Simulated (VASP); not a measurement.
The system is Mg3H2.

```xyz
5
Lattice="4.0562 0.0000 0.0000 0.0000 4.0562 0.0000 0.0000 0.0000 4.0562" Properties=species:S:1:pos:R:3 pbc="T T T"
Mg    2.0281    0.0000    0.0000
Mg    0.0000    2.0281    0.0000
Mg    0.0000    0.0000    2.0281
H     2.0281    2.0281    2.0281
H     0.0000    0.0000    0.0000
```

The cell was built by a generator and needn't be a form met in nature.

The cell isn't the ideal one: species swapped into the Tl2F3 type (Pm-3m, No. 221).

| Quantity | Value |
| --- | --- |
| Program | VASP 6.6.1 |
| Task | relaxation of cell and atoms |
| Functional | PBE |
| Potentials or basis | VASP PAW PBE potentials, release 64 (Mg, H) |
| Cutoff | 600 eV |
| k mesh | 4 × 4 × 4 |
| Occupations | gaussian, width 0.1 eV |
| Spin | no spin polarisation |

At the start: pressure 10.4 GPa; volume 13.35 Å³/atom.

**Question.** Where does the relaxation end?

**Answer.** Over 4 steps the energy falls by 86.5 meV/atom and the volume is 16.53 Å³/atom (+23.8 %); space group Pm-3m (No. 221, to 0.05 Å).

The path:
```tsv
step	energy change (eV)	largest force (eV/Å)	pressure (GPa)	volume (Å³)
1	0.0000	0.0000	10.43	66.74
2	-0.3636	0.0000	3.46	75.49
3	-0.4195	0.0000	-1.23	85.68
4	-0.4326	0.0000	-0.12	82.65
```

Final structure:
```
Mg H
1.0
     4.35600    0.00000    0.00000
     0.00000    4.35600    0.00000
     0.00000    0.00000    4.35600
Mg H
3 2
Direct
  0.50000 0.00000 0.00000
  0.00000 0.50000 0.00000
  0.00000 0.00000 0.50000
  0.50000 0.50000 0.50000
  0.00000 0.00000 0.00000
```

Caveat: the k mesh is coarse (spacing up to 0.39 Å⁻¹), so the values aren't converged; the volume moved by over 15 % at a fixed basis, so the end points are rough.

Run time: the PBE cell relaxation behind this (5 atoms in its input) took 34 s of wall time on one MPI rank of Intel Xeon Platinum 8175M (Skylake/Cascade Lake). The command was `mpirun -np 1 vasp_std > vasp.out`. The host was shared with other jobs, which can slow a run.

Follow-up:

There is a warning in the output of the VASP run above:

```
Your highest band is occupied at some k-points! Unless you are
performing a calculation for an insulator or semiconductor, without
unoccupied bands, you have included TOO FEW BANDS!! Please increase
the parameter NBANDS in file INCAR to ensure that the highest band
is unoccupied at all k-points. It is always recommended to include
a few unoccupied bands to accelerate the convergence of
molecular-dynamics runs (even for insulators or semiconductors),
since the presence of unoccupied bands improves wavefunction
prediction and helps to suppress 'band-crossings'.
```

With 8 bands the highest one wasn't always empty. A run without an empty band can't tell whether further states should be occupied, and if they should, its results are off.

The run was repeated with this line in the INCAR, and nothing else changed:

```
NBANDS = 14
```

The warning no longer appears.

|  | first run | second run |
| --- | --- | --- |
| relaxed volume per atom (Å³) | 16.53 | 16.53 |
| relaxed length of the first cell vector (Å) | 4.356 | 4.356 |

Here the values hardly move, which could only be known by checking.

Both runs used VASP 6.6.1, the later one in a build with local bug fixes. The second took 31 s on one core of an Intel Xeon Platinum 8375C, on a shared host.
